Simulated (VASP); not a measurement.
# YHfF3 (Pm-3m) in VASP: notebook, part 2 of 2

VASP 6.6.1. Earlier steps stand in the parts before.

### 3 Relaxation of cell and atoms, PBE

This run uses another cell than the first one, of 17.44 Å³/atom, 1.008 times its volume.

Contents of INCAR:

```
PREC = Accurate ; ENCUT = 600
EDIFF = 1E-6 ; ISMEAR = 0
SIGMA = 0.1 ; LREAL = F
LASPH = T ; NELM = 80
ALGO = Fast ; ISIF = 3
LWAVE = F ; LCHARG = F
GGA = PE ; IBRION = 2
NSW = 100 ; EDIFFG = -0.01
```

Contents of KPOINTS:

```
regular mesh
0
Gamma
  8 8 8
```

Contents of POSCAR:

```
YHfF3
1.0
    4.4347293659      0.0000000000      0.0000000000
    0.0000000000      4.4347293659      0.0000000000
    0.0000000000      0.0000000000      4.4347293659
Y Hf F
1 1 3
Direct
    0.5000000000      0.5000000000      0.5000000000
    0.0000000000      0.0000000000      0.0000000000
    0.5000000000      0.0000000000      0.0000000000
    0.0000000000      0.5000000000      0.0000000000
    0.0000000000      0.0000000000      0.5000000000
```

Potentials or basis: VASP PAW PBE potentials, release 64 (Y_sv, Hf_pv, F).

The run is started by

```console
$ cat potpaw_PBE.64/Y_sv/POTCAR potpaw_PBE.64/Hf_pv/POTCAR potpaw_PBE.64/F/POTCAR > POTCAR
$ mpirun -np 1 vasp_std > vasp.out
```

OUTCAR:

```text
PREC = Accurate
   ENCUT = 600
   EDIFF = 1E-6
   ISMEAR = 0
   LREAL = F
   LASPH = T
   NELM = 80
   ISIF = 3
   GGA = PE
   IBRION = 2
   NSW = 100
   EDIFFG = -0.01

 ion  position               nearest neighbor table
   1  0.500  0.500  0.500-   2 3.84   2 3.84   2 3.84   2 3.84   2 3.84   2 3.84   2 3.84   2 3.84

   2  0.000  0.000  0.000-   3 2.22   4 2.22   5 2.22   5 2.22   4 2.22   3 2.22   1 3.84   1 3.84
                             1 3.84   1 3.84   1 3.84   1 3.84   1 3.84   1 3.84
   3  0.500  0.000  0.000-   2 2.22   2 2.22
   4  0.000  0.500  0.000-   2 2.22   2 2.22
   5  0.000  0.000  0.500-   2 2.22   2 2.22

  LATTYP: Found a simple cubic cell.
 ALAT       =     4.4347293659

  Lattice vectors:

 A1 = (   4.4347293659,   0.0000000000,   0.0000000000)
 A2 = (   0.0000000000,   4.4347293659,   0.0000000000)
 A3 = (   0.0000000000,   0.0000000000,   4.4347293659)

Analysis of symmetry for initial positions (statically):
=====================================================================
 Subroutine PRICEL returns:
 Original cell was already a primitive cell.

 Routine SETGRP: Setting up the symmetry group for a
[... 185 lines left out ...]
  -------------------------------------------------------------------------------------
  Total       -0.9723793     -0.9723793     -0.9723793     -0.0000000     -0.0000000      0.0000000
  in kB      -17.8626104    -17.8626104    -17.8626104     -0.0000000     -0.0000000      0.0000000
  external PRESSURE =     -17.8626104 kB  Pullay stress =       0.0000000 kB
[... 65 lines left out ...]
--------------------------------------- Ionic step        3  -------------------------------------------

 number of electron      41.9999959 magnetization

 Free energy of the ion-electron system (eV)
  ---------------------------------------------------
  ext. energy  EPLUGINS =         0.00000000
  ---------------------------------------------------
  free energy    TOTEN  =       -30.81837116 eV

  energy without entropy =      -30.77490670  energy(sigma->0) =      -30.79663893

 E-fermi :   5.1730     XC(G=0):  -9.9777

 val. band max:        5.1706044419   @ k =   0.5000   0.5000   0.2500
 cond. band min:       5.1895320829   @ k =   0.5000   0.1250   0.0000
 fundamental gap:      0.0189276410
 Fermi energy:         5.1729659556

 k-point     1 :       0.0000    0.0000    0.0000
  band No.  band energies     occupation
      1     -39.2370      2.00000
      2     -27.9458      2.00000
      3     -27.9458      2.00000
      4     -27.9458      2.00000
      5     -21.9495      2.00000
      6     -21.7368      2.00000
[... 661 lines left out ...]
     24       6.3920      0.00000
     25       6.7293      0.00000

 [... further k-points ...]

------------------------ aborting loop because EDIFF is reached ----------------------------------------

  FORCE on cell =-STRESS in cart. coord.  units (eV):
  Direction    XX          YY          ZZ          XY          YZ          ZX
  --------------------------------------------------------------------------------------
  -------------------------------------------------------------------------------------
  Total        0.0065523      0.0065523      0.0065523     -0.0000000      0.0000000     -0.0000000
  in kB        0.1235491      0.1235491      0.1235491     -0.0000000      0.0000000     -0.0000000
  external PRESSURE =       0.1235491 kB  Pullay stress =       0.0000000 kB
[... 20 lines left out ...]
  FREE ENERGIE OF THE ION-ELECTRON SYSTEM (eV)
  ---------------------------------------------------
  free  energy   TOTEN  =       -30.8183711563 eV

  energy  without entropy=      -30.7749067010  energy(sigma->0) =      -30.79663893

 reached required accuracy - stopping structural energy minimisation
```

OSZICAR:

```text
N       E                     dE             d eps       ncg     rms          rms(c)
DAV:   1     0.304701784259E+03    0.30470E+03   -0.25531E+04  1750   0.182E+03
DAV:   2    -0.140594937421E+02   -0.31876E+03   -0.31611E+03  2159   0.414E+02
DAV:   3    -0.330687512730E+02   -0.19009E+02   -0.18762E+02  2457   0.917E+01
[... 67 lines left out ...]
RMM:   5    -0.308183624085E+02   -0.15535E-05   -0.12420E-04  2187   0.484E-02    0.198E-02
RMM:   6    -0.308183660399E+02   -0.36315E-05   -0.29517E-05  1984   0.201E-02    0.160E-02
RMM:   7    -0.308183687789E+02   -0.27390E-05   -0.15121E-05  1477   0.108E-02    0.102E-02
RMM:   8    -0.308183703150E+02   -0.15361E-05   -0.14952E-05  1474   0.134E-02    0.272E-03
RMM:   9    -0.308183711563E+02   -0.84129E-06   -0.82318E-06  1081   0.626E-03
   3 F= -.30818371E+02 E0= -.30796639E+02  d E =-.126479E-01
```

CONTCAR:

```text
YHfF3
   1.00000000000000
     4.3963019181782981   -0.0000000000000000    0.0000000000000000
    -0.0000000000000000    4.3963019181782981   -0.0000000000000000
    -0.0000000000000000   -0.0000000000000000    4.3963019181782981
  Y               Hf              F
     1     1     3
Direct
     0.5000000000000000    0.5000000000000000    0.5000000000000000
     0.0000000000000000    0.0000000000000000    0.0000000000000000
     0.5000000000000000    0.0000000000000000    0.0000000000000000
     0.0000000000000000    0.5000000000000000    0.0000000000000000
     0.0000000000000000    0.0000000000000000    0.5000000000000000

  0.00000000E+00  0.00000000E+00  0.00000000E+00
  0.00000000E+00  0.00000000E+00  0.00000000E+00
  0.00000000E+00  0.00000000E+00  0.00000000E+00
  0.00000000E+00  0.00000000E+00  0.00000000E+00
  0.00000000E+00  0.00000000E+00  0.00000000E+00
```

Wall time 5.7 min (1 thread of AMD EPYC 7R13 (Zen 3), shared host); peak memory 0.27 GiB.

What came out:

```
Free energy                            : -30.8184 eV
Relaxed volume                         : 16.99 Å³/atom
Relaxed cell                           : a = 4.396 Å, b = 4.396 Å, c = 4.396 Å, α = 90.00°, β = 90.00°, γ = 90.00°
Space group after relaxing (to 0.05 Å) : Pm-3m (No. 221)
Energy gained by relaxing              : 2.5 meV/atom
Ionic steps                            : 3
Pressure after relaxing                : 0.0 GPa
```

The path:
| step | energy change (eV) | largest force (eV/Å) | pressure (GPa) | volume (Å³) |
| --- | --- | --- | --- | --- |
| 1 | 0.0000 | 0.0000 | -1.79 | 87.22 |
| 2 | -0.0125 | 0.0000 | 0.15 | 84.79 |
| 3 | -0.0126 | 0.0000 | 0.01 | 84.97 |

Final structure:
```xyz
5
Lattice="4.3963 0.0000 0.0000 0.0000 4.3963 0.0000 0.0000 0.0000 4.3963" Properties=species:S:1:pos:R:3 pbc="T T T"
Y     2.1982    2.1982    2.1982
Hf    0.0000    0.0000    0.0000
F     2.1982    0.0000    0.0000
F     0.0000    2.1982    0.0000
F     0.0000    0.0000    2.1982
```

Caveat: the bands computed are all filled at some k points, so no gap is given. Spin-orbit coupling is left out, which matters for the levels of Hf.

Follow-up:

The output of one of the VASP runs behind these results (YHfF3, PBE, 8×8×8 mesh) holds a warning:

```
Your highest band is occupied at some k-points! Unless you are
performing a calculation for an insulator or semiconductor, without
unoccupied bands, you have included TOO FEW BANDS!! Please increase
the parameter NBANDS in file INCAR to ensure that the highest band
is unoccupied at all k-points. It is always recommended to include
a few unoccupied bands to accelerate the convergence of
molecular-dynamics runs (even for insulators or semiconductors),
since the presence of unoccupied bands improves wavefunction
prediction and helps to suppress 'band-crossings'.
```

With 25 bands the highest one wasn't always empty. A run without an empty band can't tell whether further states should be occupied, and if they should, its results are off.

The run was repeated with this line in the INCAR, all else as before:

```
NBANDS = 35
```

The warning no longer appears.

|  | first run | second run |
| --- | --- | --- |
| energy per atom, σ → 0 (eV) | -6.1593 | -6.1593 |
| relaxed volume per atom (Å³) | 16.99 | 16.99 |
| relaxed length of the first cell vector (Å) | 4.396 | 4.396 |

Here the values hardly move, which could only be known by checking.

Both runs used VASP 6.6.1, the later one in a build with local bug fixes. The second took 251 s on one core of an Intel Xeon Platinum 8375C, on a shared host.
